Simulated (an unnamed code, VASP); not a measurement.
# MoS2 in two plane-wave programs

One calculation is typed for both programs; each brings its own data sets. How far apart do they land? The cell is taken from a series of runs on this material, whose earlier steps may have relaxed, scaled, displaced or heated it; both programs get it as it stands.

Method: plane waves, with VASP 6.6.1 beside it; PBEsol, in the unnamed code.

**1. Starting point**

The cell holds 3 atoms: 1 Mo and 2 S. Cell: a = 3.141 Å, b = 3.141 Å, c = 30.000 Å, α = 90.0°, β = 90.0°, γ = 120.0°. Vacuum lies along c.

**2. The unnamed code: zone-centre phonons, PBEsol, pair 1**

The unnamed code runs on its PAW soft_1 files.

Second derivatives magnify differences that forces hide, and they need a tight electronic threshold.

Input file input.yaml:

```yaml
crystal:
  lattice:
    - [3.1406000642, 0.0, 0.0]
    - [-1.5703000321, 2.7198394387, 0.0]
    - [0.0, 0.0, 30.0]
  atoms:
    - { symbol: Mo, position: [0.3333333333, 0.6666666667, 0.3333333333] }
    - { symbol: S, position: [0.6666666667, 0.3333333333, 0.3852806923] }
    - { symbol: S, position: [0.6666666667, 0.3333333333, 0.2813859744] }
  periodic: [true, true, false]
kpoints:
  mp_grid: { grid: [12, 12, 1] }
hamiltonian:
  xc: pbesol
  pseudopotentials: { kind: paw, paw: { folder: soft_1 }, xc_functional: pbe }
scf:
  occupations: { method: fixed }
output:
  eigenvalues: true
phonons:
  method: dfpt
```

Started as:

```sh
dft run input.yaml --threads 4 --pin off --max-ram 16384MiB --backend cpu --events-out ev --progress --plain --runs-dir out
```

Numbers of over 12 decimals in the logs are rounded to 6 here.

Output:

```text
Engine: dft, x86_64-unknown-linux-gnu
Pseudopotentials: kind: paw
Pseudopotential: Mo, paw, valence charge 14, recommended cutoff 420 eV (normal), soft_1/Mo.paw
Pseudopotential: S, paw, valence charge 6, recommended cutoff 420 eV (normal), soft_1/S.paw
Functional definition: PBEsol
  exchange = pbesol_x
  correlation = pbesol_c
Crystal: 3 atoms, lattice volume = 256.258 Å³
Basis set: ecut = 420 eV, 4961 PW (Γ), exchange–correlation on 48×48×432 points (8 copies of the dense FFT grid, shifted against one another)
Bands: 17, of which v1, the nominal top of the filled ones, is band 13 counted from 1 (12 counted from 0)
Symmetry: 12 space group operations
k-points: 43 of 144 (irreducible under 2 space group operations, time reversal used)
Non-local potential: Mo, projectors of the file, l = 0: 3, l = 1: 2, l = 2: 2, l = 3: 1
Non-local potential: S, projectors of the file, l = 0: 2, l = 1: 2, l = 2: 1
PAW form: soft (Blöchl's): semilocal exchange-correlation on the pseudo side does not see the compensation charge
PAW frozen core: Mo, regenerated for the run's functional, and the local potential with it (the file was generated under x = pbe(κ = 0.804, μ = 0.219515), c = pbe(β = 0.066725))
PAW frozen core: S, regenerated for the run's functional, and the local potential with it (the file was generated under x = pbe(κ = 0.804, μ = 0.219515), c = pbe(β = 0.066725))
PAW one-centre angular grid: Mo, 590 points (default); XC on 64 Gauss nodes
PAW one-centre angular grid: S, 110 points (default); XC on 64 Gauss nodes
Initial density: superposition of atomic densities (neutral atoms: chi_scale 0, normalization atom)
Initial wavefunctions: pseudopotential atomic-orbital guess
Functional: x = pbesol(κ = 0.804, μ = 0.123457), c = pbesol(β = 0.046)
SCF iter   1: F=—  HF=-6671.600674 eV  |F-HF|=—  |Δ(HF+E_count)|=         —  Δρ=3.93e-2  dr2=5.78e0  ethr=3.10e-3  ⟨swp⟩=7.9  Hψ=5379  notcnv=0  defer=66
preconditioner: auto → none  [insulator: Δε(μ)=1.861 eV  Ē_g=9.012 eV  n_scr=16 (ndim 8)  ℏωp=9.8 eV  f_vac=0.759  ε∞_Penn≈2.2]
SCF iter   2: F=—  HF=-6672.598791 eV  |F-HF|=—  |Δ(HF+E_count)|=   9.98e-1  Δρ=5.10e-2  dr2=1.88e1  ethr=3.10e-3  ⟨swp⟩=5.8  Hψ=2964  notcnv=0  defer=76  recentre
SCF iter   3: F=—  HF=-6670.488151 eV  |F-HF|=—  |Δ(HF+E_count)|=    2.11e0  Δρ=2.02e-2  dr2=1.62e0  ethr=3.10e-3  ⟨swp⟩=5.8  Hψ=2731  notcnv=0  defer=63
SCF iter   4: F=—  HF=-6670.181413 eV  |F-HF|=—  |Δ(HF+E_count)|=   3.07e-1  Δρ=5.36e-3  dr2=3.26e-2  ethr=3.10e-3  ⟨swp⟩=4.2  Hψ=2108  notcnv=0  defer=77
SCF iter   5: F=—  HF=-6670.176131 eV  |F-HF|=—  |Δ(HF+E_count)|=   5.28e-3  Δρ=1.48e-3  dr2=9.70e-3  ethr=1.25e-4  ⟨swp⟩=3.9  Hψ=1769  notcnv=0  defer=86
SCF iter   6: F=—  HF=-6670.174285 eV  |F-HF|=—  |Δ(HF+E_count)|=   1.85e-3  Δρ=1.79e-4  dr2=4.15e-5  ethr=3.73e-5  ⟨swp⟩=3.9  Hψ=1610  notcnv=0  defer=86
SCF iter   7: F=—  HF=-6670.174285 eV  |F-HF|=—  |Δ(HF+E_count)|=   2.97e-7  Δρ=3.64e-5  dr2=2.61e-6  ethr=1.60e-7  ⟨swp⟩=4.2  Hψ=1964  notcnv=0  defer=86
SCF iter   8: F=—  HF=-6670.174277 eV  |F-HF|=—  |Δ(HF+E_count)|=   8.22e-6  Δρ=1.10e-5  dr2=2.07e-7  ethr=1.01e-8  ⟨swp⟩=3.7  Hψ=1660  notcnv=0  defer=86
SCF iter   9: F=—  HF=-6670.174277 eV  |F-HF|=—  |Δ(HF+E_count)|=   3.10e-8  Δρ=1.21e-6  dr2=5.12e-9  ethr=7.98e-10  ⟨swp⟩=3.5  Hψ=1415  notcnv=0  defer=86
SCF iter  10: F=—  HF=-6670.174277 eV  |F-HF|=—  |Δ(HF+E_count)|=  3.88e-10  Δρ=2.19e-7  dr2=1.28e-10  ethr=1.97e-11  ⟨swp⟩=3.5  Hψ=1651  notcnv=0  defer=86
SCF iter  11: F=-6670.174277 eV  HF=-6670.174277 eV  |F-HF|=3.73e-11  |Δ(HF+E_count)|=  1.99e-10  Δρ=3.94e-8  dr2=5.82e-12  ethr=1.00e-12  ⟨swp⟩=21.6  Hψ=9128  notcnv=0
SCF 1 converged in 11 iterations: F = -6670.174277 eV  dr2 = 5.82e-12
  greatest PAW one-centre occupation: 0.999 electrons in one spin orbital (limit 2), on the Mo atom at site 0 (counted from 0), in its partial waves of l = 0
DFPT response loops at Γ: preconditioner auto → none (the input reference at scf.mixing.eps_inf says where Resta's filter doesn't serve); β = 0.50; Broyden in place of MSR1
SCF converged after 11 iterations
Free energy (F): -6670.174277 eV
Harris-Foulkes:  -6670.174277 eV  (|F-HF|=3.73e-11)
Internal energy: -6670.174277 eV  (E = F + TS)
E sigma→0 (E₀):  -6670.174277 eV
Fermi energy:    -5.968622 eV
--- Per-component energies (eV) ---
  E_band       = -576.720110
  E_kinetic    = 634.928658
  E_local      = -45286.642386  (includes V_loc(G=0)·N_el)
  E_nonlocal   = 219.087805
  E_hartree    = 22210.517913
  E_xc         = -351.935284
  E_vxc        = -385.283879  (∫ρ·V_xc dr)
  E_paw        = -4338.633637  (= ΣΔE_a)
  E_vpaw       = -179.846310  (= ΣTr[D̂ρ^β])
  E_aug_tail   = 0.000040  (compensation charges beyond the density's cutoff)
  E_ewald      = 20242.169414
  E_core_change = 0.333199  (= ΣΔE_core)
  E_smearing   = -0.000000  (= −TS)
  E_closure    = -0.000000  (closes the sum)
  Σ components = -6670.174277   (vs F -6670.174277, Δ=0.00e0)
--- Band table (eV; the first three rows and the last of 43) ---
  k-point 0: bands = [... 9 lower, -7.8155, -7.4266, -7.4266, -6.0406, -3.0716, -3.0716, -2.7952, -2.7952]
  k-point 1: bands = [... 9 lower, -8.2923, -7.5995, -7.1148, -6.0836, -3.2190, -3.1071, -2.9207, -2.8820]
  k-point 2: bands = [... 9 lower, -8.1506, -8.0049, -7.0302, -6.3013, -3.6041, -3.2856, -3.2095, -2.4509]
  k-point 42: bands = [... 9 lower, -9.2857, -8.9542, -7.5994, -6.4849, -3.6960, -2.9769, -2.8224, -1.1741]
--- Phonons (Γ-DFPT): 4 representative perturbations + reference, on 43 of 144 k-points (Σ response iterations 19) ---
  k mesh reduced under 2 symmetry operations, with k and −k counted as one. Each operation leaves every solved perturbation unchanged. A smaller set is not used because it would not reduce the number of displacements times k-points to solve
  ASR residual: 3.990e-5 → 0.000e0 eV/Å²; symmetrization residual: 7.631e-6 eV/Å²
  ASR residual per site (eV/Å²): 3.99e-5 3.12e-5 3.12e-5
  Γ frequencies (cm⁻¹): 0.00 0.00 0.00 285.72 285.72 386.51 386.51 406.70 472.24
  non-analytic LO–TO correction: not included (Born effective charges unavailable; polar crystals: no LO–TO splitting at Γ)
```

The job ended after 22 s (4 threads of Intel Xeon Platinum 8488C (Sapphire Rapids), shared host; peak memory 1.1 GiB).

The column dr2 measures how far the density is from self-consistency, as an energy; F and HF (Harris–Foulkes) agree once it is small.

**3. VASP: zone-centre phonons, PBEsol, pair 1**

The same cell, functional and mesh now go to VASP, with its own data sets.

Lines of VASP's logs that name or quote its potential files are left out.

Input file INCAR:

```
SYSTEM = MoS2
PREC = Accurate
ENCUT = 500
EDIFF = 1E-08
NELM = 120
ISMEAR = 0
SIGMA = 0.01
LREAL = .FALSE.
ALGO = Normal
GGA = PS
NBANDS = 19
LASPH = .TRUE.
LORBIT = 11
LWAVE = .FALSE.
LCHARG = .FALSE.
ISIF = 2
LDIPOL = .TRUE.
IDIPOL = 3
DIPOL = 0.5 0.5 0.333
LVHAR = .TRUE.
IBRION = 8
GGA_COMPAT = .FALSE.
EFERMI = MIDGAP
NELMDL = -8
KPAR = 2
```

Input file POSCAR:

```
MoS2
1.0
    3.1406000642      0.0000000000      0.0000000000
   -1.5703000321      2.7198394387      0.0000000000
    0.0000000000      0.0000000000     30.0000000000
Mo S
1 2
Direct
    0.3333333333      0.6666666667      0.3333333333
    0.6666666667      0.3333333333      0.3852806923
    0.6666666667      0.3333333333      0.2813859744
```

Input file KPOINTS:

```
Automatic mesh
0
Gamma
12 12 1
0 0 0
```

PAW data sets: Mo_sv and S (PBE family, release 64).

Started as:

```sh
mpirun -np 2 vasp_std
```

Output:

```text
[banner, memory and clock lines left out]
running    2 mpi-ranks, on    1 nodes
 distrk:  each k-point on    1 cores,    2 groups
 distr:  one band on    1 cores,    1 groups

 POSCAR found type information on POSCAR MoS
 POSCAR found :  2 types and       3 ions
|                                                                             |
|               ----> ADVICE to this user running VASP <----                  |
|                                                                             |
|     You enforced a specific xc type in the INCAR file but a different       |
|     [... a line on the potential file left out ...]
|     I HOPE YOU KNOW WHAT YOU ARE DOING!                                     |
|                                                                             |

 LDA part: xc-table for (Slater+PW92), standard interpolation
 POSCAR, INCAR and KPOINTS ok, starting setup
 FFT: planning ... GRIDC
 FFT: planning ... GRID_SOFT
 FFT: planning ... GRID
 WAVECAR not read
 entering main loop
       N       E                     dE             d eps       ncg     rms          rms(c)
DAV:   1     0.143021727663E+03    0.14302E+03   -0.12731E+04  1026   0.998E+02
DAV:   2    -0.123829150658E+02   -0.15540E+03   -0.15192E+03  1032   0.213E+02
DAV:   3    -0.247168841660E+02   -0.12334E+02   -0.12282E+02   964   0.556E+01
DAV:   4    -0.248853941087E+02   -0.16851E+00   -0.16821E+00   952   0.704E+00
DAV:   5    -0.248891026761E+02   -0.37086E-02   -0.37031E-02   946   0.104E+00
DAV:   6    -0.248892469101E+02   -0.14423E-03   -0.14423E-03   999   0.184E-01
DAV:   7    -0.248892523611E+02   -0.54510E-05   -0.54509E-05   979   0.322E-02
DAV:   8    -0.248892526526E+02   -0.29150E-06   -0.29136E-06   992   0.691E-03    0.260E+01
DAV:   9    -0.237955989062E+02    0.10937E+01   -0.99826E+00   772   0.199E+01    0.891E+00
DAV:  10    -0.236371995617E+02    0.15840E+00   -0.49852E+00   802   0.129E+01    0.614E+00
DAV:  11    -0.234285402487E+02    0.20866E+00   -0.10927E+00   814   0.646E+00    0.163E+00
DAV:  12    -0.234288844640E+02   -0.34422E-03   -0.41572E-02   884   0.124E+00    0.915E-01
DAV:  13    -0.234245036822E+02    0.43808E-02   -0.22536E-02   822   0.982E-01    0.134E-01
DAV:  14    -0.234242332908E+02    0.27039E-03   -0.79015E-04   814   0.198E-01    0.561E-02
[...]
DAV:  23    -0.234247208830E+02   -0.89185E-05   -0.25580E-07   746   0.133E-03    0.556E-04
DAV:  24    -0.234247250849E+02   -0.42019E-05   -0.10176E-07   868   0.719E-04    0.494E-04
DAV:  25    -0.234247271390E+02   -0.20541E-05   -0.36626E-08   774   0.478E-04    0.299E-04
DAV:  26    -0.234247279640E+02   -0.82499E-06   -0.74408E-09   742   0.262E-04    0.140E-04
DAV:  27    -0.234247280736E+02   -0.10965E-06    0.53534E-10   590   0.624E-05    0.935E-05
DAV:  28    -0.234247281671E+02   -0.93477E-07    0.34224E-10   568   0.697E-05    0.417E-05
DAV:  29    -0.234247281812E+02   -0.14094E-07    0.69315E-10   511   0.333E-05    0.163E-05
DAV:  30    -0.234247281849E+02   -0.36962E-08    0.72520E-10   442   0.180E-05
   1 F= -.23424728E+02 E0= -.23424728E+02  d E =0.000000E+00
 Linear response reoptimize wavefunctions to high precision
DAV:   1    -0.234247281859E+02   -0.10459E-08    0.73261E-10   535   0.106E-05
DAV:   2    -0.234247281860E+02   -0.49113E-10    0.74866E-10   508   0.352E-06
 Linear response DOF=           4
 Linear response progress:
  Degree of freedom:   1/  4
       N       E                     dE             d eps       ncg     rms          rms(c)
RMM:   1    -0.767842107862E+00   -0.76784E+00    0.36706E+00  3088   0.202E+01
RMM:   2    -0.564187568009E+00    0.20365E+00   -0.27495E-01  4232   0.350E+00    0.195E-01
RMM:   3    -0.563097251586E+00    0.10903E-02   -0.77943E-03  5326   0.536E-01    0.107E-01
RMM:   4    -0.561877723478E+00    0.12195E-02   -0.83461E-04  6159   0.181E-01    0.356E-02
RMM:   5    -0.561720233417E+00    0.15749E-03   -0.64276E-05  6398   0.526E-02    0.722E-03
RMM:   6    -0.561797313513E+00   -0.77080E-04   -0.18931E-05  5899   0.179E-02    0.195E-03
RMM:   7    -0.561828821805E+00   -0.31508E-04   -0.32113E-05  6200   0.721E-03    0.995E-04
RMM:   8    -0.561834496837E+00   -0.56750E-05   -0.20228E-05  6317   0.316E-03    0.407E-04
RMM:   9    -0.561830981232E+00    0.35156E-05   -0.11558E-05  6187   0.170E-03    0.136E-04
RMM:  10    -0.561833782066E+00   -0.28008E-05   -0.74728E-06  6040   0.873E-04    0.556E-05
RMM:  11    -0.561834918471E+00   -0.11364E-05   -0.36452E-06  6448   0.466E-04    0.233E-05
RMM:  12    -0.561835283580E+00   -0.36511E-06   -0.19459E-06  6784   0.252E-04    0.858E-06
RMM:  13    -0.561835384446E+00   -0.10087E-06   -0.96006E-07  6821   0.140E-04    0.380E-06
RMM:  14    -0.561835448342E+00   -0.63896E-07   -0.43843E-07  6526   0.861E-05    0.376E-06
RMM:  15    -0.561835507756E+00   -0.59415E-07   -0.20785E-07  6379   0.580E-05    0.369E-06
RMM:  16    -0.561835636581E+00   -0.12882E-06   -0.19446E-07  6076   0.450E-05    0.118E-06
RMM:  17    -0.561835588227E+00    0.48354E-07   -0.44979E-08  5750   0.325E-05    0.194E-06
RMM:  18    -0.561835631435E+00   -0.43208E-07   -0.54448E-08  6158   0.267E-05    0.725E-07
RMM:  19    -0.561835632645E+00   -0.12105E-08   -0.18432E-08  5433   0.223E-05    0.769E-07
 first order change of Fermi-energy  -0.25710E-03
 force on displaced ion       1 direction 1 : -21.107   0.000   0.000
 Linear response progress:
  Degree of freedom:   2/  4
       N       E                     dE             d eps       ncg     rms          rms(c)
RMM:   1    -0.956330360689E+00   -0.95633E+00    0.37932E+00  1012   0.195E+01
RMM:   2    -0.757657949744E+00    0.19867E+00   -0.28361E-01  1179   0.331E+00    0.574E-01
RMM:   3    -0.734182635363E+00    0.23475E-01   -0.89967E-02  1344   0.110E+00    0.372E-01
RMM:   4    -0.726996039794E+00    0.71866E-02   -0.60051E-03  1254   0.380E-01    0.135E-01
RMM:   5    -0.726645010530E+00    0.35103E-03   -0.13454E-03  1367   0.156E-01    0.890E-02
RMM:   6    -0.727004265530E+00   -0.35926E-03   -0.15721E-04  1288   0.610E-02    0.323E-02
RMM:   7    -0.727212774166E+00   -0.20851E-03   -0.72616E-05  1344   0.367E-02    0.108E-02
RMM:   8    -0.727327494877E+00   -0.11472E-03    0.69393E-05  1422   0.136E-02    0.586E-03
RMM:   9    -0.727559775082E+00   -0.23228E-03   -0.13201E-05  1238   0.124E-02    0.253E-03
RMM:  10    -0.727583019692E+00   -0.23245E-04    0.19603E-05  1361   0.421E-03    0.191E-03
RMM:  11    -0.727663198396E+00   -0.80179E-04   -0.62198E-06  1342   0.539E-03    0.127E-03
RMM:  12    -0.727702567227E+00   -0.39369E-04    0.14660E-06  1331   0.283E-03    0.731E-04
RMM:  13    -0.727716217683E+00   -0.13650E-04    0.54382E-08  1336   0.285E-03    0.453E-04
RMM:  14    -0.727714114647E+00    0.21030E-05    0.18516E-06  1454   0.553E-04    0.320E-04
[...]
RMM:  22    -0.727688281596E+00   -0.13464E-06    0.92171E-08  1348   0.318E-05    0.183E-06
RMM:  23    -0.727688520680E+00   -0.23908E-06    0.13774E-07  1345   0.350E-05    0.217E-06
RMM:  24    -0.727688594776E+00   -0.74096E-07    0.13681E-07  1285   0.261E-05    0.167E-06
RMM:  25    -0.727688736673E+00   -0.14190E-06    0.13790E-07  1334   0.270E-05    0.102E-06
RMM:  26    -0.727688787305E+00   -0.50632E-07    0.13645E-07  1253   0.250E-05    0.531E-07
RMM:  27    -0.727688822334E+00   -0.35029E-07    0.12300E-07  1253   0.252E-05    0.267E-07
RMM:  28    -0.727688825568E+00   -0.32341E-08    0.12480E-07  1024   0.241E-05    0.102E-07
RMM:  29    -0.727688825286E+00    0.28181E-09    0.11485E-07   992   0.241E-05    0.382E-08
 first order change of Fermi-energy   0.18413E+00
 force on displaced ion       1 direction 3 :   0.000  -0.000 -65.631
 Linear response progress:
  Degree of freedom:   3/  4
       N       E                     dE             d eps       ncg     rms          rms(c)
RMM:   1    -0.104839173629E+00   -0.10484E+00   -0.12659E-01  6951   0.177E+00
RMM:   2    -0.906057603144E-01    0.14233E-01   -0.11468E-02  4744   0.552E-01    0.125E-01
RMM:   3    -0.909570832642E-01   -0.35132E-03   -0.47689E-04  4861   0.123E-01    0.709E-02
RMM:   4    -0.912048370553E-01   -0.24775E-03   -0.67123E-05  4926   0.492E-02    0.140E-02
RMM:   5    -0.911876356637E-01    0.17201E-04   -0.34686E-06  5245   0.107E-02    0.579E-03
RMM:   6    -0.911667200295E-01    0.20916E-04   -0.58360E-07  5114   0.397E-03    0.187E-03
RMM:   7    -0.911763026567E-01   -0.95826E-05   -0.23346E-07  5036   0.138E-03    0.514E-04
RMM:   8    -0.911759784161E-01    0.32424E-06   -0.10898E-07  5377   0.335E-04    0.137E-04
RMM:   9    -0.911751007196E-01    0.87770E-06   -0.49884E-08  5075   0.124E-04    0.198E-05
RMM:  10    -0.911751273697E-01   -0.26650E-07   -0.61985E-08  5353   0.500E-05    0.118E-05
RMM:  11    -0.911752077032E-01   -0.80334E-07   -0.34958E-08  5239   0.296E-05    0.468E-06
RMM:  12    -0.911752429274E-01   -0.35224E-07   -0.29014E-08  5418   0.243E-05    0.143E-06
RMM:  13    -0.911752411666E-01    0.17608E-08   -0.21057E-08  5322   0.194E-05    0.665E-07
 first order change of Fermi-energy   0.12383E-03
 force on displaced ion       2 direction 1 : -10.071   0.000   0.000
 Linear response progress:
  Degree of freedom:   4/  4
       N       E                     dE             d eps       ncg     rms          rms(c)
RMM:   1    -0.213522103119E+00   -0.21352E+00   -0.29368E-01  1873   0.234E+00
RMM:   2    -0.154460113102E+00    0.59062E-01   -0.27496E-02  1227   0.809E-01    0.426E-01
RMM:   3    -0.149788862602E+00    0.46713E-02   -0.19974E-02  1248   0.476E-01    0.329E-01
RMM:   4    -0.148205552327E+00    0.15833E-02   -0.16030E-03  1105   0.181E-01    0.169E-01
RMM:   5    -0.148427727342E+00   -0.22218E-03   -0.27962E-04  1192   0.838E-02    0.528E-02
RMM:   6    -0.148653408944E+00   -0.22568E-03   -0.52808E-05  1161   0.402E-02    0.271E-02
RMM:   7    -0.148665079998E+00   -0.11671E-04   -0.10593E-05  1134   0.215E-02    0.106E-02
RMM:   8    -0.148781275627E+00   -0.11620E-03   -0.35557E-06  1228   0.885E-03    0.319E-03
RMM:   9    -0.148802219488E+00   -0.20944E-04   -0.62301E-07  1208   0.260E-03    0.208E-03
RMM:  10    -0.148887478158E+00   -0.85259E-04   -0.29601E-06  1228   0.472E-03    0.111E-03
RMM:  11    -0.148909180178E+00   -0.21702E-04   -0.70497E-07  1245   0.192E-03    0.697E-04
RMM:  12    -0.148930081621E+00   -0.20901E-04   -0.11223E-06  1270   0.189E-03    0.297E-04
RMM:  13    -0.148929102756E+00    0.97887E-06   -0.51611E-07  1292   0.657E-04    0.178E-04
RMM:  14    -0.148932616594E+00   -0.35138E-05   -0.44307E-07  1309   0.839E-04    0.886E-05
[...]
RMM:  19    -0.148927130630E+00    0.41089E-06    0.89243E-08  1319   0.579E-05    0.106E-05
RMM:  20    -0.148927065661E+00    0.64970E-07    0.18102E-08  1300   0.364E-05    0.174E-06
RMM:  21    -0.148927093586E+00   -0.27925E-07    0.65420E-09  1240   0.275E-05    0.102E-06
RMM:  22    -0.148927130237E+00   -0.36651E-07    0.34934E-08  1207   0.261E-05    0.139E-06
RMM:  23    -0.148927194853E+00   -0.64616E-07    0.14709E-08  1170   0.235E-05    0.819E-07
RMM:  24    -0.148927258274E+00   -0.63421E-07    0.46654E-08  1191   0.228E-05    0.793E-07
RMM:  25    -0.148927289212E+00   -0.30938E-07    0.17321E-08  1175   0.218E-05    0.465E-07
RMM:  26    -0.148927294841E+00   -0.56297E-08    0.32174E-09   973   0.210E-05    0.139E-07
 first order change of Fermi-energy   0.14305E+01
 force on displaced ion       2 direction 3 :   0.000  -0.000 -10.312
 Linear response finished
```

**A fault in the set-up: the dipole correction in a response run**

The input of VASP's phonon run in step 3 combines linear response (IBRION = 8) with the dipole correction (LDIPOL). VASP doesn't warn of that, but in this version the combination can spoil the modes that move atoms along the normal. The modes show it: a free slab can be moved in any direction at no cost, so three of them must be zero, yet only two lie within 10 cm⁻¹ of zero.

The rerun leaves the dipole correction out. Changes to INCAR:

```diff
-LDIPOL = .TRUE.
-IDIPOL = 3
-DIPOL = 0.5 0.5 0.333
-LVHAR = .TRUE.
-KPAR = 2
+KPAR = 8
```

KPAR shares the k points among the ranks. Before and after:

| run | LDIPOL |
| --- | --- |
| first run | on |
| rerun | off |
| finite displacements | on |

The modes in cm⁻¹, with imaginary ones negative and each column sorted, so that a row need not be the same vibration throughout:

| no. | first run | rerun | finite displacements | unnamed code, unchanged |
| --- | --- | --- | --- | --- |
| 1 | -221.9 | -0.1 | 0.0 | 0.0 |
| 2 | -0.1 | -0.1 | 0.0 | 0.0 |
| 3 | -0.1 | -0.1 | 0.0 | 0.0 |
| 4 | 285.3 | 285.3 | 285.4 | 285.7 |
| 5 | 285.3 | 285.3 | 285.4 | 285.7 |
| 6 | 386.3 | 386.3 | 386.2 | 386.5 |
| 7 | 386.3 | 386.3 | 386.2 | 386.5 |
| 8 | 406.5 | 406.3 | 406.2 | 406.7 |
| 9 | 494.9 | 472.2 | 472.2 | 472.2 |

Finite displacements (IBRION = 6) are an independent check, and do work with the dipole correction. Row by row, the rerun and that check differ by at most 0.1 cm⁻¹. The first run was on 2 MPI ranks of Intel Xeon Platinum 8488C (Sapphire Rapids), shared host. The new runs used another build of VASP 6.6.1, on 8 MPI ranks of AMD EPYC (Zen 3) in a virtual machine, shared host.

Row by row, the first run and the rerun differ most at no. 1 (-221.9 against -0.1 cm⁻¹) and no. 9 (494.9 against 472.2 cm⁻¹). Row by row, the rerun and the unnamed code differ by at most 0.5 cm⁻¹. The new values replace the first ones. The other numbers above are still those of the first settings.

(Continued in part 2 of 3.)

[Lines on the potential files, build, host, timing and source positions are cut from VASP's logs without a mark.]

[Logs are printed without paths, hosts, clocks, repeated set-up lines and the standing remarks that a program may print on its own settings, such as how far it seeks lower states.]

[Hosts, paths, dates, database ids (printed as entryN), source tags and the programs' standing remarks are cut or masked in the printed files.]

[VASP runs that did not converge can be left out without a line of their own.]
